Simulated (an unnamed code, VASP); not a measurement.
# Cross-check of CrBr2 between VASP and the unnamed code, part 2 of 3

Aim: how closely do two programs agree when they are given the same cell, functional and k mesh?

VASP 6.6.1 and the unnamed code.

So far: Set-up; VASP: single point, PBEsol.

## 3. The unnamed code: single point, PBEsol

Level of this step: the unnamed code beside VASP: Kohn-Sham DFT, plane waves, PBEsol (unnamed code).

The unnamed code runs on its default PAW (the set named soft_2) files.

The same cell, functional, mesh and smearing now go to the unnamed code, which takes its cutoff from its data sets.

Contents of input.yaml:

```yaml
crystal:
  lattice:
    - [4.168369985, 0.0, 0.0]
    - [2.559701645, 3.289868663, 0.0]
    - [0.0, 0.0, 18.0160793074]
  atoms:
    - { symbol: Br, position: [0.526088112, 0.526088112, 0.583705207] }
    - { symbol: Br, position: [0.279810087, 0.279810087, 0.416294793] }
    - { symbol: Cr, position: [0.902949099, 0.902949099, 0.5], spin: 3.0 }
hamiltonian:
  xc: pbesol
  pseudopotentials: { kind: paw }
magnetization:
  spin_polarized: true
kpoints:
  mp_grid: { grid: [8, 8, 1] }
scf:
  occupations: { method: gaussian, width: 0.05 }
  n_extra_bands: 7
efield:
  axis: 3
  dipole_correction: true
  ramp_width: 0.04
output:
  forces: true
  eigenvalues: true
```

The run is started by

```bash
> dft run input.yaml --threads 2 --pin off --max-ram 4608MiB --backend cpu --events-out ev --progress --plain --runs-dir out
```

Numbers of over 12 decimals in the logs are rounded to 6 here.

The program printed:

```text
scf.n_extra_bands = 7 over 14 filled bands (N_el = 28.0): the run solves 21 bands
Engine: dft, x86_64-unknown-linux-gnu
Pseudopotentials: kind: paw
Pseudopotential: Br, paw, valence charge 7, recommended cutoff 420 eV (normal), Br.paw
Pseudopotential: Cr, paw, valence charge 14, recommended cutoff 420 eV (normal), Cr.paw
[... 18 lines left out ...]
Functional: x = pbesol(κ = 0.804, μ = 0.123457), c = pbesol(β = 0.046)
SCF iter   1: F=—  HF=-8823.975559 eV  |F-HF|=—  |Δ(HF+E_count)|=         —  Δρ=3.10e-2 (↑1.64e-2 ↓3.10e-2)  dr2=2.57e0  dr2_m=8.78e-1  M=4.000 μB ∫|m|=4.085 μB  β_m=0.90  ethr=3.10e-3  p=0.000 e·Å  D=2.94e-14 V/Å  ΔV_dip=-0.00 eV  dr2_dipole=2.38e-9  V_vac-E_F(+/−)=4.52/4.52 eV  ⟨swp⟩=8.7  Hψ=5512  notcnv=0
Mixer restart at iter 1: flushing history
efield: sawtooth ramp at fractional position 0.9800 (placed from the atoms, in the widest stretch of the axis that holds none; the zero of the levels goes with the place), width 0.0400; the density the first Hamiltonian is built on has a dipole p = 0.000 e·Å; the dipole correction subtracts the counter field D = 2.94e-14 V/Å, which shifts the + side's vacuum level by -0.00 eV against the − side's; the planar-averaged density in the ramp window peaks in size at 3.2e-6 e/Å³
preconditioner: auto → Resta (q_TF=auto, 1.898 Å⁻¹)  ε∞=2.1  [insulator: Δε(μ)=0.182 eV  Ē_g=9.861 eV  σ=0.050 eV  W_gap=0.99  n_scr=20 (ndim 8)  ℏωp=10.6 eV  f_vac=0.635  D(μ)=0.02/eV (n_scr^D=0)  ε∞_Penn≈2.1  vacuum switching on, ρ_ref=7.1e-3 e/Å³]
spin=Collinear: Resta preconditioning applied to the charge; magnetization (m = ρ↑ − ρ↓) channel mixes plain (no charge-response kernel on spin).
SCF iter   2: F=—  HF=-8823.837445 eV  |F-HF|=—  |Δ(HF+E_count)|=   1.38e-1  Δρ=9.64e-3 (↑9.38e-3 ↓9.64e-3)  dr2=2.23e-1  dr2_m=1.32e-1  M=4.000 μB ∫|m|=4.198 μB  β_m=1.00  ethr=3.10e-3  p=0.000 e·Å  D=8.05e-6 V/Å  ΔV_dip=-0.00 eV  dr2_dipole=1.54e-9  V_vac-E_F(+/−)=5.18/5.18 eV  ⟨swp⟩=3.0  Hψ=2071  notcnv=0  defer=91  κ⁻¹=1.0e0(r=1)
density mixer auto → broyden: gapped, with many states about μ (density of states about μ 0.53 of a free-electron gas's, 20 screened modes)
SCF iter   3: F=—  HF=-8823.686258 eV  |F-HF|=—  |Δ(HF+E_count)|=   1.51e-1  Δρ=3.65e-3 (↑3.51e-3 ↓3.65e-3)  dr2=6.35e-2  dr2_m=1.76e-4  M=4.000 μB ∫|m|=4.221 μB  β_m=1.00  ethr=7.96e-4  p=-0.000 e·Å  D=-4.83e-7 V/Å  ΔV_dip=0.00 eV  dr2_dipole=3.30e-10  V_vac-E_F(+/−)=5.08/5.08 eV  ⟨swp⟩=2.0  Hψ=1308  notcnv=0  defer=93  κ⁻¹=4.5e-2(r=2)
SCF iter   4: F=—  HF=-8823.678873 eV  |F-HF|=—  |Δ(HF+E_count)|=   7.39e-3  Δρ=2.15e-3 (↑2.15e-3 ↓2.13e-3)  dr2=2.21e-2  dr2_m=3.83e-5  M=4.000 μB ∫|m|=4.218 μB  β_m=1.00  ethr=2.27e-4  p=0.000 e·Å  D=4.01e-6 V/Å  ΔV_dip=-0.00 eV  dr2_dipole=2.95e-10  V_vac-E_F(+/−)=4.94/4.94 eV  ⟨swp⟩=2.4  Hψ=1532  notcnv=0  defer=101  κ⁻¹=4.5e-3(r=3)
SCF iter   5: F=—  HF=-8823.681229 eV  |F-HF|=—  |Δ(HF+E_count)|=   2.36e-3  Δρ=4.67e-4 (↑4.67e-4 ↓4.42e-4)  dr2=1.07e-3  dr2_m=1.39e-5  M=4.000 μB ∫|m|=4.218 μB  β_m=1.00  ethr=7.89e-5  p=-0.000 e·Å  D=-1.92e-6 V/Å  ΔV_dip=0.00 eV  dr2_dipole=1.11e-10  V_vac-E_F(+/−)=4.81/4.81 eV  ⟨swp⟩=2.0  Hψ=1656  notcnv=0  defer=101  κ⁻¹=1.1e-4(r=4)
[... 3 lines left out ...]
SCF iter   9: F=—  HF=-8823.682025 eV  |F-HF|=—  |Δ(HF+E_count)|=   1.59e-6  Δρ=9.46e-6 (↑9.46e-6 ↓7.22e-6)  dr2=4.61e-7  dr2_m=3.47e-8  M=4.000 μB ∫|m|=4.218 μB  β_m=1.00  ethr=1.80e-8  p=-0.000 e·Å  D=-4.31e-8 V/Å  ΔV_dip=0.00 eV  dr2_dipole=4.60e-15  V_vac-E_F(+/−)=4.80/4.80 eV  ⟨swp⟩=2.0  Hψ=1283  notcnv=0  defer=101  κ⁻¹=4.1e-8(r=8)
SCF iter  10: F=—  HF=-8823.682026 eV  |F-HF|=—  |Δ(HF+E_count)|=   2.80e-7  Δρ=3.82e-6 (↑3.82e-6 ↓3.36e-6)  dr2=6.86e-8  dr2_m=1.84e-9  M=4.000 μB ∫|m|=4.218 μB  β_m=1.00  ethr=1.65e-9  p=-0.000 e·Å  D=-6.37e-9 V/Å  ΔV_dip=0.00 eV  dr2_dipole=3.08e-15  V_vac-E_F(+/−)=4.80/4.80 eV  ⟨swp⟩=2.5  Hψ=1368  notcnv=0  defer=101  κ⁻¹=7.3e-8(r=8)
SCF iter  11: F=—  HF=-8823.682026 eV  |F-HF|=—  |Δ(HF+E_count)|=   7.03e-8  Δρ=2.17e-6 (↑2.17e-6 ↓1.75e-6)  dr2=2.31e-8  dr2_m=5.80e-10  M=4.000 μB ∫|m|=4.218 μB  β_m=1.00  ethr=2.45e-10  p=0.000 e·Å  D=9.17e-9 V/Å  ΔV_dip=-0.00 eV  dr2_dipole=7.91e-16  V_vac-E_F(+/−)=4.80/4.80 eV  ⟨swp⟩=2.7  Hψ=1427  notcnv=0  defer=101  κ⁻¹=3.0e-7(r=8)
SCF iter  12: F=-8823.682026 eV  HF=-8823.682026 eV  |F-HF|=7.31e-10  |Δ(HF+E_count)|=   2.62e-8  Δρ=3.57e-7 (↑2.98e-7 ↓3.57e-7)  dr2=9.24e-10  dr2_m=5.56e-11  M=4.000 μB ∫|m|=4.218 μB  ethr=8.25e-11  p=0.000 e·Å  D=5.77e-9 V/Å  ΔV_dip=-0.00 eV  dr2_dipole=2.21e-15  V_vac-E_F(+/−)=4.80/4.80 eV  ⟨swp⟩=9.5  Hψ=4058  notcnv=0
SCF 1 converged in 12 iterations: F = -8823.682026 eV  dr2 = 9.24e-10
  greatest PAW one-centre occupation: 1.000 electrons in one spin orbital (limit 2), on the Cr atom at site 2 (counted from 0), in its partial waves of l = 0
this state was not tested for a lower state beside it, because the mixer in use, unlike msr1, does not test its closes by its own steps (another_mixer; see scf.mixing.algorithm and scf.lower_state_search)
SCF converged after 12 iterations
Magnetization: 4.0000 μB (16.0000 up, 12.0000 down)
Absolute magnetization: 4.2147 μB (∫|ρ↑−ρ↓|, with the PAW one-centre terms)
Spin contamination: 0.0385 ħ² per cell (⟨S²⟩ above its minimum at these occupations)
Per-site moments (μB) at R_I (Å): [(-0.020498, 1.049847), (-0.020498, 1.049847), (3.501188, 1.049847)]
Free energy (F): -8823.682026 eV
Harris-Foulkes:  -8823.682026 eV  (|F-HF|=7.31e-10)
Internal energy: -8823.682026 eV  (E = F + TS)
E sigma→0 (E₀):  -8823.682026 eV
Fermi energy:    -1.327931 eV
Dipole field:    D = -0.000000 V/Å  (p = -0.000000 e·Å, saw-weighted, corrected)
Work function:   Φ+ = 4.7956 eV   Φ− = 4.7956 eV
Levels:          The Fermi level and band energies are counted from a zero that moves with the ramp; work functions are not
--- Per-component energies (eV) ---
  E_band       = -548.214273
  E_kinetic    = 606.269849
  E_local      = -11778.824275  (includes V_loc(G=0)·N_el)
  E_nonlocal   = 228.512858
  E_hartree    = 5522.744977
  E_xc         = -657.765747
  E_vxc        = -380.030925  (∫ρ·V_xc dr)
  E_paw        = -5578.396015  (= ΣΔE_a)
  E_vpaw       = -269.630101  (= ΣTr[D̂ρ^β])
  E_aug_tail   = 0.000344  (compensation charges beyond the density's cutoff)
  E_efield     = 0.000000  (sawtooth field / dipole correction)
  E_vefield    = 0.000000  (∫n·V_field dr)
  E_ewald      = 2833.431445
  E_core_change = 0.344540  (= ΣΔE_core)
  E_smearing   = -0.000000  (= −TS)
  E_closure    = 0.000000  (closes the sum)
  Σ components = -8823.682026   (vs F -8823.682026, Δ=0.00e0)
--- Forces (eV/Å), atoms counted from 1 ---
  atom   1  Br    -0.10743815    -0.05253473    -0.38291582
  atom   2  Br     0.10743831     0.05253480     0.38291569
  atom   3  Cr    -0.00000009    -0.00000005    -0.00000000
  max |Σ_I F_I| component: 1.34e-7 eV/Å
--- Band table (eV; the first three rows and the last of 42) ---
  k-point 0 ↑: bands = [... 10 lower, -4.0263, -4.0228, -3.0866, -2.6622, -2.5415, -1.6851, -0.5892, 1.2606, ... 3 higher]
  k-point 1 ↑: bands = [... 10 lower, -4.3230, -4.2452, -2.8079, -2.6285, -2.4151, -1.7913, -0.8801, 1.7757, ... 3 higher]
  k-point 2 ↑: bands = [... 10 lower, -4.6319, -4.4094, -2.6695, -2.5852, -2.2869, -1.8846, -1.0220, 2.6382, ... 3 higher]
  k-point 20 ↓: bands = [... 10 lower, -4.6389, -4.3897, -0.1877, 0.9985, 1.2390, 1.2725, 1.6374, 3.4306, ... 3 higher]
```

Wall time 11 s (2 threads of Intel Xeon Platinum 8375C at 2.90GHz (Ice Lake), shared host); peak memory 0.66 GiB; 22 s of CPU time.

## 4. Comparison

Known differences besides the PAW data sets themselves: the data sets hold 28 valence electrons in the unnamed code (default PAW (the set named soft_2) files) and 20 in VASP; the cutoff is 420 eV in the unnamed code and 350 eV in VASP (PREC = Normal); the unnamed code makes its cores anew for this functional, VASP keeps those of its PBE data sets; VASP leaves aspherical gradient terms in its spheres out (LASPH is not set), the unnamed code keeps them; site moments are counted in spheres of each program's own size. Total energies have different zeros and are not compared.

Both answers:

| quantity | unnamed code | VASP | difference |
| --- | --- | --- | --- |
| gap on the k mesh (eV) | 0.576 | 0.471 | +0.104 |
| total moment (μB) | 4.00 | 4.00 | 0.00 |
| moment on Cr3 (μB) | 3.50 | 3.75 | -0.25 |

Forces (eV/Å; atoms numbered as in POSCAR):

| atom | unnamed code x, y, z | VASP x, y, z |
| --- | --- | --- |
| Br1 | -0.107, -0.053, -0.383 | -0.108, -0.053, -0.376 |
| Br2 | 0.107, 0.053, 0.383 | 0.108, 0.053, 0.376 |
| Cr3 | 0.000, 0.000, 0.000 | 0.000, 0.000, 0.000 |

The forces differ by 3.2 meV/Å r.m.s., which is 1.7 % of the r.m.s. force of 0.19 eV/Å (both taken over all components).

## 5. Further runs

The difference is large enough to ask for its cause, so further runs change the set-up of one program at a time, as the table lists.

| run | difference in gap on the k mesh (eV) |
| --- | --- |
| as above | 0.10 |
| cores kept as stored, as VASP does, whose cores stay as stored | 0.10 |
| unnamed code's larger PAW set (cutoff 1070 eV) | 0.13 |
| norm-conserving potentials (cutoff 1279 eV) | 0.10 |

Wall times of the further runs, in the table's order: the unnamed code 11 s, the unnamed code 60 s and the unnamed code 48 s, on 2 threads of Intel Xeon Platinum 8375C at 2.90GHz (Ice Lake), shared host.

## 6. The unnamed code: single point, LDA

With cell and atoms fixed, the geometry can't cause a difference; cores, projectors, grids and the points listed under the comparison can.

input.yaml: that of step 3 with these lines changed.

```diff
@@ -10,3 +10,3 @@
 hamiltonian:
-  xc: pbesol
+  xc: lda
   pseudopotentials: { kind: paw }
```

The program printed:

```text
[...]
Crystal: 3 atoms, lattice volume = 247.062 Å³
Basis set: ecut = 420 eV, 4799 PW (Γ)
Bands: 21, of which v1, the nominal top of the filled ones, is band 14 counted from 1 (13 counted from 0)
Symmetry: 2 space group operations
k-points: 21 of 64 (time reversal used)
[...]
k-point 1 ↑: bands = [... 10 lower, -4.5230, -4.4267, -2.9091, -2.7480, -2.5395, -1.9364, -1.1494, 1.5089, ... 3 higher]
  k-point 2 ↑: bands = [... 10 lower, -4.8198, -4.5945, -2.7932, -2.6760, -2.4101, -2.0347, -1.2995, 2.3989, ... 3 higher]
  k-point 20 ↓: bands = [... 10 lower, -4.8074, -4.5475, -0.6169, 0.6263, 0.8102, 0.9289, 1.2011, 3.1307, ... 3 higher]
[key lines of the parts left out:]
SCF converged after 14 iterations
Magnetization: 4.0000 μB (16.0000 up, 12.0000 down)
Free energy (F): -8711.705954 eV
Fermi energy:    -1.540542 eV
Dipole field:    D = 0.000000 V/Å  (p = 0.000000 e·Å, saw-weighted, corrected)
Work function:   Φ+ = 5.0095 eV   Φ− = 5.0095 eV
```

Wall time 15 s (2 threads); peak memory 0.63 GiB; 28 s of CPU time.

## 7. VASP: single point, LDA

The same cell, functional (in two slightly different forms), mesh and smearing now go to VASP, with its own data sets and cutoff.

Contents of INCAR:

```
SYSTEM = CrBr2
PREC = Normal
ENCUT = 350
EDIFF = 1E-06
NELM = 120
ISMEAR = 0
SIGMA = 0.05
LREAL = .FALSE.
ALGO = Normal
GGA = CA
NBANDS = 17
ISPIN = 2
MAGMOM = 0 0 3
LMAXMIX = 4
LORBIT = 11
LWAVE = .FALSE.
LCHARG = .FALSE.
KPAR = 4
IDIPOL = 3
LDIPOL = .TRUE.
DIPOL = 0.5 0.5 0.5
LVHAR = .TRUE.
LVACPOTAV = .TRUE.
```

Contents of POSCAR:

```
CrBr2
1.0
    4.1683699850      0.0000000000      0.0000000000
    2.5597016450      3.2898686630      0.0000000000
    0.0000000000      0.0000000000     18.0160793074
Br Cr
2 1
Direct
    0.5260881120      0.5260881120      0.5837052070
    0.2798100870      0.2798100870      0.4162947930
    0.9029490990      0.9029490990      0.5000000000
```

Contents of KPOINTS:

```
Automatic mesh
0
Gamma
8 8 1
0 0 0
```

Potentials, in the order of the species: Br and Cr (PBE family, release 64).

The run is started by

```bash
> mpirun -np 4 vasp_std
```

The program printed:

```text
[banner, memory and clock lines left out]
running    4 mpi-ranks, on    1 nodes
[...]
[... a notice as in an earlier step ...]

 LDA part: xc-table for (Slater(with rela. corr.)+CA(PZ))
 , standard interpolation
 POSCAR, INCAR and KPOINTS ok, starting setup
[...]
entering main loop
       N       E                     dE             d eps       ncg     rms          rms(c)
DAV:   1     0.141427210248E+03    0.14143E+03   -0.51251E+03  1428   0.619E+02
DAV:   2     0.749608975688E+01   -0.13393E+03   -0.12675E+03  1745   0.173E+02
DAV:   3    -0.152781047938E+02   -0.22774E+02   -0.22218E+02  2116   0.781E+01
DAV:   4    -0.160812749864E+02   -0.80317E+00   -0.80144E+00  1754   0.191E+01
[...]
DAV:  24    -0.157818433181E+02   -0.13454E-05   -0.15809E-08  1321   0.793E-04    0.137E-04
DAV:  25    -0.157818446222E+02   -0.13042E-05   -0.25430E-08  1340   0.787E-04    0.843E-05
DAV:  26    -0.157818449982E+02   -0.37598E-06   -0.81265E-09  1426   0.470E-04
 [... a notice as in an earlier step ...]

   1 F= -.15781845E+02 E0= -.15781845E+02  d E =-.741639E-09  mag=     4.0000
```

From OUTCAR (step 7):

```text
  Total       -2.0336587     -2.6831503     -1.8644886      0.4173811     -0.2213282     -0.4526358
  in kB      -13.1881401    -17.4000494    -12.0910832      2.7066882     -1.4352988     -2.9353126
  external PRESSURE =     -14.2264242 kB  Pullay stress =       0.0000000 kB

 POSITION                                       TOTAL-FORCE (eV/Angst)
 -----------------------------------------------------------------------------------
      3.53956      1.73076     10.51608        -0.149964     -0.073329     -0.601203
      1.88258      0.92054      7.50000         0.149964      0.073329      0.601203
      6.07511      2.97058      9.00804         0.000000      0.000000      0.000000
 -----------------------------------------------------------------------------------
    total drift:                                0.000098      0.000048      0.000070

  FREE ENERGIE OF THE ION-ELECTRON SYSTEM (eV)
  ---------------------------------------------------
  free  energy   TOTEN  =       -15.7818449982 eV

  energy  without entropy=      -15.7818449975  energy(sigma->0) =      -15.78184500

 magnetization (x)
# of ion       s       p       d       tot
------------------------------------------
    1        0.001  -0.023   0.010  -0.012
    2        0.001  -0.023   0.010  -0.012
    3        0.050   0.028   3.632   3.710
--------------------------------------------------
tot          0.052  -0.018   3.652   3.686

[... 2 parts as in an earlier step ...]

[... 1 further part left out ...]
[key lines of the parts left out:]
E-fermi :  -2.5835
```

The PAW data sets were made with PBE, though LDA sets exist; this is a small mismatch.

## 8. Side by side

What differs besides the data sets and the points named for the pairs above, as far as they apply: the two LDA forms differ slightly. Total energies have different zeros and are not compared.

Both answers:

| quantity | unnamed code | VASP | difference |
| --- | --- | --- | --- |
| gap on the k mesh (eV) | 0.438 | 0.371 | +0.067 |
| total moment (μB) | 4.00 | 4.00 | 0.00 |
| moment on Cr3 (μB) | 3.49 | 3.71 | -0.22 |

Forces (eV/Å; atoms numbered as in POSCAR):

| atom | unnamed code x, y, z | VASP x, y, z |
| --- | --- | --- |
| Br1 | -0.164, -0.080, -0.632 | -0.150, -0.073, -0.601 |
| Br2 | 0.164, 0.080, 0.632 | 0.150, 0.073, 0.601 |
| Cr3 | 0.000, 0.000, 0.000 | 0.000, 0.000, 0.000 |

The forces differ by 16 meV/Å r.m.s., which is 5.5 % of the r.m.s. force of 0.29 eV/Å (both taken over all components).

## 9. Further runs

The difference is large enough to ask for its cause, so further runs change the set-up of one program at a time, as the table lists.

| run | r.m.s. force difference (% of the r.m.s. force) |
| --- | --- |
| as above | 5.5 |
| cores kept as stored, as VASP does, whose cores stay as stored | 4.2 |
| unnamed code's larger PAW set (cutoff 1070 eV) | 5.4 |
| norm-conserving potentials (cutoff 1279 eV) | 2.9 |

Wall times of the further runs, in the table's order: the unnamed code 14 s, the unnamed code 78 s and the unnamed code 61 s, on 2 threads of Intel Xeon Platinum 8375C at 2.90GHz (Ice Lake), shared host.

## Correction: LASPH was left off

The main run discussed here is shown in an earlier part, not in this one.

The input of VASP's single point of CrBr2 at PBEsol with 82.35 Å³ of cell an atom, a 8×8×1 mesh, ENCUT = 350 and SIGMA = 0.05 doesn't set LASPH, which is off by default. Inside the PAW spheres, exchange and correlation then miss part of what the density's non-spherical shape contributes. That usually matters most for d and f shells, such as those of Cr, and VASP doesn't warn of it.

The log of the same run has this warning:

```text
 -----------------------------------------------------------------------------
|                                                                             |
|           W    W    AA    RRRRR   N    N  II  N    N   GGGG   !!!           |
|           W    W   A  A   R    R  NN   N  II  NN   N  G    G  !!!           |
|           W    W  A    A  R    R  N N  N  II  N N  N  G       !!!           |
|           W WW W  AAAAAA  RRRRR   N  N N  II  N  N N  G  GGG   !            |
|           WW  WW  A    A  R   R   N   NN  II  N   NN  G    G                |
|           W    W  A    A  R    R  N    N  II  N    N   GGGG   !!!           |
|                                                                             |
|     Did not find any points to average over, which means that no vacuum     |
|     field-free region was found. Please increase the size of  your cell     |
|     in the dimension of the dipole correction to obtain accurate            |
|     workfunction values.                                                    |
|                                                                             |
 -----------------------------------------------------------------------------
```

Levels are measured from the potential in the vacuum, so it has to be flat there. Widening the vacuum shows whether it was wide enough.

The rerun turns LASPH on and has 16 Å more vacuum, with the slab unchanged. Its thresholds are tighter too, and the first input is also run with tightened thresholds, to tell their effect from the setting's. Gentler mixing helps it to converge. Changes to INCAR:

```diff
-EDIFF = 1E-06
+EDIFF = 1E-08
-NELM = 120
+NELM = 500
+AMIN = 0.01
+AMIX = 0.1
+BMIX = 1
+AMIX_MAG = 0.4
+BMIX_MAG = 1
+LASPH = .TRUE.
```

The runs side by side:

| run | LASPH | cell height (Å) | gap (eV) | moment of the cell (μB) | largest atomic moment (μB) |
| --- | --- | --- | --- | --- | --- |
| first run | off | 18.0 | 0.471 | 4.000 | 3.754 |
| tighter thresholds and a steadier solver | off | 18.0 | 0.471 | 4.000 | 3.754 |
| test | on | 26.0 | 0.524 | 4.000 | 3.750 |
| rerun | on | 34.0 | 0.524 | 4.000 | 3.750 |

The last step of the series changes these results by at most 0.001 eV and 0.001 μB, which is about how well the rerun is converged in these settings. The rerun's log still has the warning on the vacuum. The first run was on 4 MPI ranks of Intel Xeon 6975P-C (Granite Rapids), shared host. The new runs used another build of VASP 6.6.1, on 4 MPI ranks of AMD EPYC (Zen 4) in a virtual machine, shared host.

Other runs of this study shared this setting, and were rerun too:

| run | quantity | first | rerun |
| --- | --- | --- | --- |
| PBE single point, with tighter thresholds too in the rerun | moment of the cell (μB) | 4.000 | 4.000 |
| RPBE single point, with tighter thresholds too in the rerun | moment of the cell (μB) | 4.000 | 4.000 |

The gap goes from 0.471 to 0.524 eV (+11.2 %). These values supersede the first ones. Other numbers and conclusions above still rest on the first settings, and may be off too.

Beside the unnamed code, whose run is unchanged (differences are the unnamed code less VASP):

| quantity | unnamed code | VASP, first | VASP, rerun | difference, first | difference, rerun |
| --- | --- | --- | --- | --- | --- |
| gap (eV), PBEsol single point and the unnamed code on PAW | 0.576 | 0.471 | 0.524 | +0.104 | +0.051 |
| moment of the cell (μB), PBEsol single point and the unnamed code on PAW | 4.000 | 4.000 | 4.000 | 0.000 | 0.000 |
| moment of the cell (μB), PBEsol single point and the unnamed code on PAW accurate | 4.000 | 4.000 | 4.000 | 0.000 | 0.000 |
| moment of the cell (μB), PBEsol single point and the unnamed code on NC | 4.000 | 4.000 | 4.000 | 0.000 | 0.000 |
| moment of the cell (μB), PBE single point and the unnamed code on PAW | 4.000 | 4.000 | 4.000 | 0.000 | 0.000 |
| moment of the cell (μB), PBE single point and the unnamed code on PAW accurate | 4.000 | 4.000 | 4.000 | 0.000 | 0.000 |
| moment of the cell (μB), PBE single point and the unnamed code on NC | 4.000 | 4.000 | 4.000 | 0.000 | 0.000 |
| moment of the cell (μB), RPBE single point and the unnamed code on PAW | 4.000 | 4.000 | 4.000 | 0.000 | 0.000 |

The rerun lies closer to the unnamed code in 1 of these 8 rows, so VASP's set-up was at least part of the first difference there.

(Part 2 of 3 ends here.)

[Lines on the potential files, build, host, timing and source positions are cut from VASP's logs without a mark.]

[Logs are printed without paths, hosts, clocks, repeated set-up lines and the standing remarks that a program may print on its own settings, such as how far it seeks lower states.]

[Hosts, paths, dates, database ids (printed as entryN), source tags and the programs' standing remarks are cut or masked in the printed files.]
